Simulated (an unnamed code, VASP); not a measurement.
# Mo2N: VASP beside the unnamed code, part 2 of 2

Wanted: the spread between two codes on one cell, functional and k mesh. The cell is taken from a series of runs on this material, whose earlier steps may have relaxed, scaled, displaced or heated it; both programs get it as it stands.

VASP 6.6.1 and the unnamed code.

So far: Set-up; the unnamed code: zone-centre phonons, PBE.

**3. VASP: zone-centre phonons, PBE**

Level of this step: PBE, no spin polarisation; plane waves and PAW (N, Mo_sv) (VASP).

The same cell, functional, mesh and smearing now go to VASP, with its own data sets.

Lines of VASP's logs that name or quote its potential files are left out.

The input, INCAR:

```
SYSTEM = Mo2N
PREC = Accurate
ENCUT = 600
EDIFF = 1E-08
NELM = 120
ISMEAR = 1
SIGMA = 0.2
LREAL = .FALSE.
ALGO = Normal
GGA = PE
NBANDS = 22
LASPH = .TRUE.
LORBIT = 11
LWAVE = .FALSE.
LCHARG = .FALSE.
ISIF = 2
LDIPOL = .TRUE.
IDIPOL = 3
DIPOL = 0.5 0.5 0.35
LVHAR = .TRUE.
IBRION = 8
GGA_COMPAT = .FALSE.
NELMDL = -8
KPAR = 2
```

The input, POSCAR:

```
Mo2N
1.0
    2.7451225334      0.0000000000      0.0000000000
   -1.3725612667      2.4258631126      0.0000000000
    0.0000000000      0.0000000000     28.6000000000
N Mo
1 2
Direct
    0.0000000000      0.0000000000      0.3496503497
    0.3304968076      0.6609936153      0.3991704964
    0.6695031924      0.3390063847      0.3001302030
```

The input, KPOINTS:

```
Automatic mesh
0
Gamma
18 18 1
0 0 0
```

Potentials, in the order of the species: N and Mo_sv (PBE family, release 64).

On the command line:

```
$ mpirun -np 2 vasp_std
```

Numbers of over 12 decimals in the logs are rounded to 6 here.

Log:

```text
[banner, memory and clock lines left out]
running    2 mpi-ranks, on    1 nodes
 distrk:  each k-point on    1 cores,    2 groups
 distr:  one band on    1 cores,    1 groups

 POSCAR found type information on POSCAR N Mo
 POSCAR found :  2 types and       3 ions
 LDA part: xc-table for (Slater+PW92), standard interpolation
 POSCAR, INCAR and KPOINTS ok, starting setup
 FFT: planning ... GRIDC
 FFT: planning ... GRID_SOFT
 FFT: planning ... GRID
 WAVECAR not read
 entering main loop
       N       E                     dE             d eps       ncg     rms          rms(c)
DAV:   1     0.318158766322E+03    0.31816E+03   -0.19684E+04  5260   0.134E+03
DAV:   2    -0.116599698413E+02   -0.32982E+03   -0.31801E+03  5068   0.362E+02
DAV:   3    -0.310434647182E+02   -0.19383E+02   -0.18510E+02  5104   0.786E+01
DAV:   4    -0.317258144307E+02   -0.68235E+00   -0.66041E+00  5048   0.131E+01
DAV:   5    -0.317464999163E+02   -0.20685E-01   -0.20620E-01  5078   0.193E+00
DAV:   6    -0.317471162614E+02   -0.61635E-03   -0.61609E-03  5362   0.283E-01
DAV:   7    -0.317471254375E+02   -0.91761E-05   -0.91754E-05  5070   0.320E-02
DAV:   8    -0.317471256013E+02   -0.16376E-06   -0.16388E-06  5302   0.440E-03    0.292E+01
DAV:   9    -0.285496008071E+02    0.31975E+01   -0.21719E+01  4688   0.318E+01    0.836E+00
DAV:  10    -0.281962143122E+02    0.35339E+00   -0.39226E+00  4622   0.126E+01    0.670E+00
DAV:  11    -0.280274645507E+02    0.16875E+00   -0.87185E-01  4702   0.687E+00    0.544E-01
DAV:  12    -0.280253988218E+02    0.20657E-02   -0.38054E-02  4510   0.161E+00    0.247E-01
DAV:  13    -0.280245633075E+02    0.83551E-03   -0.28780E-03  5214   0.408E-01    0.813E-02
DAV:  14    -0.280243316635E+02    0.23164E-03   -0.49815E-04  4982   0.158E-01    0.469E-02
[...]
DAV:  22    -0.280245046308E+02   -0.14848E-04   -0.88731E-07  3522   0.237E-03    0.413E-04
DAV:  23    -0.280245099316E+02   -0.53008E-05   -0.19683E-07  3732   0.140E-03    0.343E-04
DAV:  24    -0.280245128804E+02   -0.29487E-05   -0.98020E-08  3470   0.728E-04    0.112E-04
DAV:  25    -0.280245139389E+02   -0.10585E-05   -0.38448E-08  3140   0.391E-04    0.612E-05
DAV:  26    -0.280245141159E+02   -0.17705E-06   -0.38074E-09  2838   0.172E-04    0.223E-05
DAV:  27    -0.280245141536E+02   -0.37735E-07   -0.33684E-10  2572   0.786E-05    0.469E-06
DAV:  28    -0.280245141665E+02   -0.12841E-07   -0.66597E-11  2548   0.456E-05    0.371E-06
DAV:  29    -0.280245141710E+02   -0.45625E-08    0.16154E-10  2290   0.288E-05
   1 F= -.28024514E+02 E0= -.28024372E+02  d E =-.427210E-03
 Linear response reoptimize wavefunctions to high precision
DAV:   1    -0.280245141717E+02   -0.63073E-09    0.23924E-10  2506   0.158E-05
DAV:   2    -0.280245141717E+02   -0.36380E-11    0.25645E-10  2170   0.632E-06
 Linear response DOF=           6
 Linear response progress:
  Degree of freedom:   1/  6
       N       E                     dE             d eps       ncg     rms          rms(c)
RMM:   1    -0.237453636857E+00   -0.23745E+00    0.32496E-02  8434   0.229E+00
RMM:   2    -0.223832534418E+00    0.13621E-01   -0.19334E-02  6351   0.581E-01    0.248E-01
RMM:   3    -0.225051001491E+00   -0.12185E-02   -0.30140E-03  6888   0.197E-01    0.132E-01
RMM:   4    -0.226608326558E+00   -0.15573E-02   -0.63677E-04  6614   0.124E-01    0.262E-02
RMM:   5    -0.226675059623E+00   -0.66733E-04   -0.58970E-05  7572   0.321E-02    0.659E-03
RMM:   6    -0.226629031364E+00    0.46028E-04   -0.46349E-06  7197   0.812E-03    0.192E-03
RMM:   7    -0.226626202293E+00    0.28291E-05   -0.57784E-07  7220   0.267E-03    0.469E-04
RMM:   8    -0.226632236340E+00   -0.60340E-05   -0.30567E-07  7735   0.917E-04    0.154E-04
RMM:   9    -0.226632393026E+00   -0.15669E-06    0.23277E-08  7429   0.230E-04    0.458E-05
RMM:  10    -0.226632168393E+00    0.22463E-06   -0.32974E-08  7683   0.809E-05    0.134E-05
RMM:  11    -0.226632123275E+00    0.45118E-07   -0.18705E-08  7459   0.287E-05    0.440E-06
RMM:  12    -0.226632110904E+00    0.12370E-07   -0.16172E-08  7242   0.947E-06    0.152E-06
RMM:  13    -0.226632107582E+00    0.33222E-08   -0.26954E-09  6418   0.359E-06    0.543E-07
 first order change of Fermi-energy   0.16496E-02
 force on displaced ion       1 direction 1 :  -4.105   0.000   0.000
 Linear response progress:
  Degree of freedom:   2/  6
[...]
force on displaced ion       1 direction 2 :   0.000  -4.098   0.013
 Linear response progress:
  Degree of freedom:   3/  6
       N       E                     dE             d eps       ncg     rms          rms(c)
RMM:   1    -0.343666379615E+00   -0.34367E+00   -0.22055E-01 11560   0.352E+00
RMM:   2    -0.301163466518E+00    0.42503E-01   -0.24510E-02  6080   0.121E+00    0.107E+00
RMM:   3    -0.921465804938E+00   -0.62030E+00   -0.10187E+00  8724   0.249E+00    0.406E+00
RMM:   4    -0.269320679239E+00    0.65215E+00   -0.24706E-01  7584   0.205E+00    0.384E-01
RMM:   5    -0.270593045130E+00   -0.12724E-02   -0.86228E-03  6551   0.406E-01    0.245E-01
RMM:   6    -0.270073255807E+00    0.51979E-03   -0.76898E-04  5767   0.164E-01    0.174E-02
RMM:   7    -0.270040789771E+00    0.32466E-04   -0.10661E-04  7290   0.443E-02    0.949E-03
RMM:   8    -0.270016635547E+00    0.24154E-04   -0.17099E-05  6730   0.116E-02    0.358E-03
[...]
RMM:  24    -0.270057789098E+00    0.38888E-08   -0.22853E-10  5160   0.203E-06    0.187E-07
 first order change of Fermi-energy  -0.32887E-01
 force on displaced ion       1 direction 3 :   0.000  -0.005   7.851
 Linear response progress:
  Degree of freedom:   4/  6
       N       E                     dE             d eps       ncg     rms          rms(c)
RMM:   1    -0.725796009714E+00   -0.72580E+00    0.37474E+00  7603   0.206E+01
RMM:   2    -0.527843263056E+00    0.19795E+00   -0.29672E-01 10493   0.376E+00    0.200E-01
RMM:   3    -0.525770376943E+00    0.20729E-02   -0.10511E-02 14202   0.610E-01    0.110E-01
[... 7 lines left out ...]
RMM:  11    -0.523994728327E+00   -0.16987E-05   -0.33849E-05 15873   0.189E-03    0.924E-05
RMM:  12    -0.523995643779E+00   -0.91545E-06   -0.20523E-05 15669   0.123E-03    0.271E-05
RMM:  13    -0.523995195265E+00    0.44851E-06   -0.13624E-05 15489   0.765E-04    0.436E-05
RMM:  14    -0.523995808272E+00   -0.61301E-06   -0.88057E-06 15135   0.519E-04    0.363E-05
[...]
RMM:  19    -0.523996986871E+00    0.84677E-07   -0.10080E-06 13826   0.711E-05    0.106E-05
RMM:  20    -0.523997082906E+00   -0.96035E-07   -0.66609E-07 14704   0.523E-05    0.735E-06
RMM:  21    -0.523997293274E+00   -0.21037E-06   -0.42905E-07 15664   0.456E-05    0.183E-06
RMM:  22    -0.523997255760E+00    0.37514E-07   -0.25075E-07 14947   0.251E-05    0.101E-06
RMM:  23    -0.523997264088E+00   -0.83280E-08   -0.18093E-07 14889   0.164E-05    0.807E-07
RMM:  24    -0.523997279469E+00   -0.15382E-07   -0.12184E-07 13160   0.117E-05    0.429E-07
RMM:  25    -0.523997294106E+00   -0.14636E-07   -0.77974E-08 13168   0.876E-06    0.237E-07
RMM:  26    -0.523997303639E+00   -0.95333E-08   -0.52984E-08 10542   0.624E-06    0.534E-07
 first order change of Fermi-energy  -0.15907E-02
 force on displaced ion       2 direction 1 :  -3.871   0.023  -0.005
 Linear response progress:
  Degree of freedom:   5/  6
       N       E                     dE             d eps       ncg     rms          rms(c)
RMM:   1    -0.732234067558E+00   -0.73223E+00    0.36934E+00  4195   0.206E+01
RMM:   2    -0.532289252616E+00    0.19994E+00   -0.30003E-01  5829   0.379E+00    0.200E-01
RMM:   3    -0.530326317198E+00    0.19629E-02   -0.12014E-02  7820   0.628E-01    0.110E-01
[... 9 lines left out ...]
RMM:  13    -0.528720834689E+00   -0.19368E-07   -0.16852E-06  8917   0.535E-04    0.311E-05
RMM:  14    -0.528721098153E+00   -0.26346E-06   -0.11554E-06  8757   0.345E-04    0.315E-05
RMM:  15    -0.528721225462E+00   -0.12731E-06   -0.62580E-07  8915   0.226E-04    0.344E-05
 first order change of Fermi-energy   0.61959E-01
 force on displaced ion       2 direction 2 :  -0.000  -3.480   0.186
 Linear response progress:
  Degree of freedom:   6/  6
       N       E                     dE             d eps       ncg     rms          rms(c)
RMM:   1    -0.124555571711E+01   -0.12456E+01    0.38130E+00  5220   0.206E+01
RMM:   2    -0.108217058155E+01    0.16339E+00   -0.88031E-01  5923   0.418E+00    0.232E+00
RMM:   3    -0.516887550199E+01   -0.40867E+01   -0.26046E+00  8135   0.668E+00    0.112E+01
RMM:   4    -0.799902845349E+00    0.43690E+01   -0.16152E+00  8471   0.531E+00    0.609E-01
RMM:   5    -0.787233024562E+00    0.12670E-01   -0.58635E-02  7976   0.110E+00    0.169E-01
RMM:   6    -0.788177226172E+00   -0.94420E-03   -0.79342E-03  8609   0.356E-01    0.679E-02
RMM:   7    -0.788464460134E+00   -0.28723E-03   -0.47472E-04  8369   0.142E-01    0.445E-02
RMM:   8    -0.788772598494E+00   -0.30814E-03   -0.40914E-04  8560   0.722E-02    0.166E-02
RMM:   9    -0.788884351755E+00   -0.11175E-03   -0.15369E-04  8391   0.340E-02    0.920E-03
RMM:  10    -0.789035924504E+00   -0.15157E-03   -0.53534E-05  7991   0.209E-02    0.415E-03
RMM:  11    -0.789069627502E+00   -0.33703E-04   -0.32268E-05  8734   0.112E-02    0.191E-03
RMM:  12    -0.789105858039E+00   -0.36231E-04   -0.28589E-06  7406   0.849E-03    0.113E-03
RMM:  13    -0.789110890767E+00   -0.50327E-05   -0.69841E-06  8093   0.486E-03    0.622E-04
RMM:  14    -0.789098396446E+00    0.12494E-04   -0.18208E-06  7561   0.321E-03    0.735E-04
[...]
RMM:  23    -0.789071419217E+00   -0.11655E-05   -0.54133E-08  7607   0.908E-05    0.974E-06
RMM:  24    -0.789071738204E+00   -0.31899E-06   -0.36358E-09  7708   0.586E-05    0.205E-06
RMM:  25    -0.789071847297E+00   -0.10909E-06   -0.26030E-08  7276   0.334E-05    0.225E-06
RMM:  26    -0.789071808076E+00    0.39221E-07   -0.12665E-08  7484   0.222E-05    0.169E-06
RMM:  27    -0.789071748514E+00    0.59562E-07   -0.12151E-08  7818   0.151E-05    0.762E-07
RMM:  28    -0.789071724284E+00    0.24230E-07   -0.15734E-08  7848   0.109E-05    0.454E-07
RMM:  29    -0.789071743271E+00   -0.18987E-07   -0.13335E-08  4845   0.731E-06    0.441E-07
RMM:  30    -0.789071742353E+00    0.91763E-09   -0.10757E-08  3256   0.516E-06    0.583E-07
 first order change of Fermi-energy  -0.40883E+00
 force on displaced ion       2 direction 3 :   0.000   0.234 -44.104
 Linear response finished
```

Hardware: 2 MPI ranks of Intel Xeon 6975P-C (Granite Rapids), shared host.

Parts of OUTCAR (step 3):

```text
ion  position               nearest neighbor table
   1  0.000  0.000  0.350-   3 2.14   2 2.14   3 2.14   2 2.14   3 2.14   2 2.14
   2  0.330  0.661  0.399-   1 2.14   1 2.14   1 2.14   3 3.24   3 3.24   3 3.28
   3  0.670  0.339  0.300-   1 2.14   1 2.14   1 2.14   2 3.24   2 3.24   2 3.28

  LATTYP: Found a base centered orthorhombic cell.
 ALAT       =     2.7451225334
 B/A-ratio  =     1.7673987832
 C/A-ratio  =    10.4184784657

 Subroutine GETGRP returns: Found  4 space group operations
 (whereof  2 operations were pure point group operations)

The static configuration has the point symmetry C_1h.
 The point group associated with its full space group is C_2h.

 Found     91 irreducible k-points:

   k-points           NKPTS =     91   k-points in BZ     NKDIM =     91   number of bands    NBANDS=     22

   dimension x,y,z NGX =    24 NGY =   24 NGZ =  240
   dimension x,y,z NGXF=    48 NGYF=   48 NGZF=  480

   ENCUT  =  600.0 eV  44.10 Ry    6.64 a.u.   5.48  5.57 57.12*2*pi/ulx,y,z

   NELECT =      33.0000    total number of electrons

 k-points in reciprocal lattice and weights: Automatic mesh
   0.00000000  0.00000000  0.00000000       0.003
   0.05555556  0.00000000  0.00000000       0.012
   0.11111111  0.00000000  0.00000000       0.012
   0.16666667  0.00000000  0.00000000       0.012
   0.22222222  0.00000000  0.00000000       0.012
   0.27777778  0.00000000  0.00000000       0.012
   0.33333333 -0.00000000  0.00000000       0.012
   0.38888889  0.00000000  0.00000000       0.012
   0.44444444  0.00000000  0.00000000       0.012
[...]
0.11111111  0.44444444  0.00000000       0.006
   0.00000000  0.50000000  0.00000000       0.003

 dipolmoment           0.000000      0.000000     -0.000000 electrons x Angstroem

 average (electrostatic) potential at core
       1 -72.1013       2 -83.7914       3 -83.7914

  Total        1.4728949      0.4389515      0.0596885      0.0000000     -0.0028247      0.0000000
  in kB       12.3904843      3.6926067      0.5021199      0.0000000     -0.0237621      0.0000000
  external PRESSURE =       5.5284037 kB  Pullay stress =       0.0000000 kB

  energy-cutoff  :      600.00
  volume of cell :      190.46
      direct lattice vectors                 reciprocal lattice vectors
     2.745122533  0.000000000  0.000000000     0.364282464  0.206112207  0.000000000
    -1.372561267  2.425863113  0.000000000     0.000000000  0.412224414  0.000000000
     0.000000000  0.000000000 28.600000000     0.000000000  0.000000000  0.034965035

 POSITION                                       TOTAL-FORCE (eV/Angst)
 -----------------------------------------------------------------------------------
      0.00000      0.00000     10.00000         0.000000     -0.000000      0.000000
     -0.00000      1.60348     11.41628         0.000000     -0.000967      0.043325
      1.37256      0.82238      8.58372         0.000000      0.000967     -0.043325
 -----------------------------------------------------------------------------------
    total drift:                                0.000000      0.000003     -0.000070

 Eigenvectors and eigenvalues of the dynamical matrix
 ----------------------------------------------------

   1 f  =   20.027664 THz   125.837526 2PiTHz  668.050971 cm-1    82.827727 meV
             X         Y         Z           dx          dy          dz
      0.000000  0.000000 10.000000     0.000000   -0.001069    0.529480
     -0.000000  1.603480 11.416276     0.000000    0.000097   -0.599854
      1.372561  0.822383  8.583724    -0.000000    0.000097   -0.599854

   2 f  =    8.766442 THz    55.081179 2PiTHz  292.417025 cm-1    36.255074 meV
             X         Y         Z           dx          dy          dz
      0.000000  0.000000 10.000000    -0.965594   -0.000000   -0.000000
     -0.000000  1.603480 11.416276     0.183887    0.000000   -0.000000
      1.372561  0.822383  8.583724     0.183887    0.000000   -0.000000

   3 f  =    8.759211 THz    55.035743 2PiTHz  292.175813 cm-1    36.225168 meV
             X         Y         Z           dx          dy          dz
      0.000000  0.000000 10.000000     0.000000   -0.965573   -0.000885
     -0.000000  1.603480 11.416276    -0.000000    0.183940    0.000499
      1.372561  0.822383  8.583724    -0.000000    0.183940    0.000499

   4 f  =    5.769544 THz    36.251116 2PiTHz  192.451284 cm-1    23.860907 meV
             X         Y         Z           dx          dy          dz
      0.000000  0.000000 10.000000     0.000000   -0.000000   -0.000000
     -0.000000  1.603480 11.416276    -0.000000   -0.033745    0.706301
      1.372561  0.822383  8.583724     0.000000    0.033745   -0.706301

   5 f  =    3.810826 THz    23.944128 2PiTHz  127.115482 cm-1    15.760304 meV
             X         Y         Z           dx          dy          dz
      0.000000  0.000000 10.000000    -0.000000    0.000000    0.000000
     -0.000000  1.603480 11.416276     0.707107   -0.000000    0.000000
      1.372561  0.822383  8.583724    -0.707107   -0.000000   -0.000000

   6 f  =    3.534173 THz    22.205863 2PiTHz  117.887320 cm-1    14.616158 meV
             X         Y         Z           dx          dy          dz
      0.000000  0.000000 10.000000    -0.000000    0.000000    0.000000
     -0.000000  1.603480 11.416276    -0.000000   -0.706301   -0.033745
      1.372561  0.822383  8.583724     0.000000    0.706301    0.033745

   7 f/i=    0.005876 THz     0.036918 2PiTHz    0.195994 cm-1     0.024300 meV
             X         Y         Z           dx          dy          dz
      0.000000  0.000000 10.000000    -0.000000    0.260131   -0.000057
     -0.000000  1.603480 11.416276    -0.000000    0.682764   -0.000146
      1.372561  0.822383  8.583724    -0.000000    0.682764   -0.000146

   8 f/i=    0.006565 THz     0.041251 2PiTHz    0.218997 cm-1     0.027152 meV
             X         Y         Z           dx          dy          dz
      0.000000  0.000000 10.000000     0.260055    0.000000   -0.000000
     -0.000000  1.603480 11.416276     0.682778    0.000000   -0.000000
      1.372561  0.822383  8.583724     0.682778    0.000000   -0.000000

   9 f/i=   18.619595 THz   116.990365 2PiTHz  621.082833 cm-1    77.004422 meV
             X         Y         Z           dx          dy          dz
      0.000000  0.000000 10.000000     0.000000    0.000323   -0.848322
     -0.000000  1.603480 11.416276     0.000000   -0.000177   -0.374399
      1.372561  0.822383  8.583724     0.000000   -0.000177   -0.374399

 ELASTIC MODULI CONTR FROM IONIC RELAXATION (kBar)
 Direction    XX          YY          ZZ          XY          YZ          ZX
 --------------------------------------------------------------------------------
 XX        -235.3846   -222.5951   -270.7884     -0.0000     54.4768      0.0000
 YY        -222.5951   -398.5665   -354.1232     -0.0000    -45.7783      0.0000
 ZZ        -270.7884   -354.1232   -362.6343     -0.0000     11.9458      0.0000
 XY          -0.0000     -0.0000     -0.0000    -17.1163     -0.0000     49.3095
 YZ          54.4768    -45.7783     11.9458     -0.0000    -62.9432      0.0000
 ZX           0.0000      0.0000      0.0000     49.3095      0.0000   -142.0537
 --------------------------------------------------------------------------------

 vacuum level on the upper side and lower side of the slab         3.441         3.441
```

This run has no spin polarisation, so a moment on Mo, if there is one, isn't seen. Its electron count is odd, so without a moment it is a metal by construction. Energies printed during the response cycles are not total energies of the cell.

**4. Side by side**

Known differences besides the potentials themselves: the unnamed code cuts the interaction across the vacuum, VASP repeats the sheet with a dipole correction (LDIPOL); the cutoff is 420 eV in the unnamed code and 600 eV in VASP. Total energies have different zeros and are not compared.

The two programs side by side:

```
                              quantity  unnamed   VASP  difference
frequency 1 of the sorted lists (cm⁻¹)     0.0  -621.1      +621.1
```

That frequency is where the two lists differ most. Here are all the zone-centre modes by rising frequency (cm⁻¹; imaginary ones negative). Three are rigid translations and should lie at zero:

```
program                                                         modes
 unnamed      0.0, 0.0, 0.0, 117.1, 127.2, 192.1, 290.4, 291.2, 577.3
   VASP  -621.1, -0.2, -0.2, 117.9, 127.1, 192.5, 292.2, 292.4, 668.1
```

Not compared: the zone-centre modes one by one (VASP has an acoustic mode far from zero). Where the cell holds vacuum, a pressure given here is an average over it and none of the material.

**5. Results**

```json
{
 "difference in frequency 1 of the sorted lists (zone-centre phonons, PBE)": "621 cm⁻¹"
}
```

**Reading.** The difference in frequency 1 of the sorted lists is 621 cm⁻¹ (zone-centre phonons, PBE). What causes the difference of the zone-centre phonons, PBE pair stays open here. Such differences can come from data sets, numerical settings and the points named under the comparisons, not from the functional's error against experiment.

**A fault in the set-up: the dipole correction in a response run**

The input of VASP's phonon run in step 3 combines linear response (IBRION = 8) with the dipole correction (LDIPOL). VASP doesn't warn of that, but in this version the combination can spoil the modes that move atoms along the normal. The modes show it: a free slab can be moved in any direction at no cost, so three of them must be zero, yet only two lie within 10 cm⁻¹ of zero.

The rerun leaves the dipole correction out. Changes to INCAR:

```diff
-LDIPOL = .TRUE.
-IDIPOL = 3
-DIPOL = 0.5 0.5 0.35
-LVHAR = .TRUE.
-KPAR = 2
+KPAR = 8
```

KPAR shares the k points among the ranks. The runs of the test:

| run | LDIPOL |
| --- | --- |
| first run | on |
| rerun | off |
| finite displacements | on |

The modes in cm⁻¹, with imaginary ones negative and each column sorted, so that a row need not be the same vibration throughout:

| no. | first run | rerun | finite displacements | unnamed code, unchanged |
| --- | --- | --- | --- | --- |
| 1 | -621.1 | -0.6 | -0.1 | 0.0 |
| 2 | -0.2 | -0.2 | -0.1 | 0.0 |
| 3 | -0.2 | -0.1 | -0.1 | 0.0 |
| 4 | 117.9 | 117.4 | 117.2 | 117.1 |
| 5 | 127.1 | 127.1 | 127.1 | 127.2 |
| 6 | 192.5 | 192.8 | 192.6 | 192.1 |
| 7 | 292.2 | 292.1 | 291.3 | 290.4 |
| 8 | 292.4 | 292.4 | 291.9 | 291.2 |
| 9 | 668.1 | 579.1 | 579.3 | 577.3 |

Finite displacements (IBRION = 6) are an independent check, and do work with the dipole correction. Row by row, the rerun and that check differ by at most 0.9 cm⁻¹. The first run was on 2 MPI ranks of Intel Xeon 6975P-C (Granite Rapids), shared host. The new runs used another build of VASP 6.6.1, on 8 MPI ranks of AMD EPYC (Zen 3) in a virtual machine, shared host.

Row by row, the first run and the rerun differ most at no. 1 (-621.1 against -0.6 cm⁻¹) and no. 9 (668.1 against 579.1 cm⁻¹). Row by row, the rerun and the unnamed code differ by at most 1.8 cm⁻¹. The new values replace the first ones. The other numbers above are still those of the first settings.

[Lines on the potential files, build, host, timing and source positions are cut from VASP's logs without a mark.]

[Logs are printed without paths, hosts, clocks, repeated set-up lines and the standing remarks that a program may print on its own settings, such as how far it seeks lower states.]

[Hosts, paths, dates, database ids (printed as entryN), source tags and the programs' standing remarks are cut or masked in the printed files.]

[VASP runs that did not converge can be left out without a line of their own.]
